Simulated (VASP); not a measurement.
Crystal: Mg.

```
CELL_PARAMETERS angstrom
2.85759 0.00000 0.00000
0.00000 2.85759 0.00000
0.00000 0.00000 2.85759
ATOMIC_POSITIONS crystal
Mg 0.00000 0.00000 0.00000
```

This isn't the form of Mg at room conditions, which is hcp.

| Property | Result |
| --- | --- |
| Program | VASP 6.6.1 |
| Task | relaxation of cell and atoms |
| Functional | LDA |
| Potentials or basis | VASP PAW LDA potentials, release 64 (Mg_sv) |
| Cutoff | 600 eV |
| k mesh | 15 × 15 × 15 |
| Occupations | fermi-dirac, width 0.05 eV |
| Spin | no spin polarisation |

At the start: pressure 2.9 GPa; volume 23.33 Å³/atom.

Question: How do energy, volume and symmetry change on relaxing?

Answer: Over 4 steps the energy falls by 19.4 meV/atom and the volume is 25.59 Å³/atom (+9.6 %); space group Pm-3m (No. 221, to 0.1 Å) before and after.

The path:
| step | energy change (eV) | largest force (eV/Å) | pressure (GPa) | volume (Å³) |
| --- | --- | --- | --- | --- |
| 1 | 0.0000 | 0.0000 | 2.91 | 23.33 |
| 2 | -0.0172 | 0.0000 | 0.91 | 24.80 |
| 3 | -0.0194 | 0.0000 | -0.06 | 25.64 |
| 4 | -0.0194 | 0.0000 | 0.00 | 25.59 |

Final structure:
```xyz
1
Lattice="2.9467 0.0000 0.0000 0.0000 2.9467 0.0000 0.0000 0.0000 2.9467" Properties=species:S:1:pos:R:3 pbc="T T T"
Mg    0.0000    0.0000    0.0000
```

Caveat: the cutoff is under 1.25 times the usual one of these potentials, so pressure, stress and relaxed cells hold a basis-set (Pulay) error.

Refining the calculation:

A setting needs another look in the VASP run above. ENCUT = 600 eV leaves little margin over the default cutoff (ENMAX) of the Mg_sv potential. An incomplete basis shows most in the stress, where it acts as a false pressure (Pulay stress), and so also in a relaxed cell. The usual choice for stresses is about 1.3 times the largest ENMAX.

The run was repeated with this line in the INCAR, all else as before:

```
ENCUT = 650
```

|  | first run | second run |
| --- | --- | --- |
| relaxed volume per atom (Å³) | 25.59 | 25.52 |
| relaxed length of the first cell vector (Å) | 2.947 | 2.944 |

Here the values hardly move, which could only be known by checking.

Both runs used VASP 6.6.1, the later one in a build with local bug fixes that don't change this comparison. The second took 25 s on one core of an Intel Xeon 6975P-C, on a shared host.

Launch command:

```sh
cat potpaw_LDA.64/Mg_sv/POTCAR > POTCAR
mpirun -np 1 vasp_std > vasp.out
```
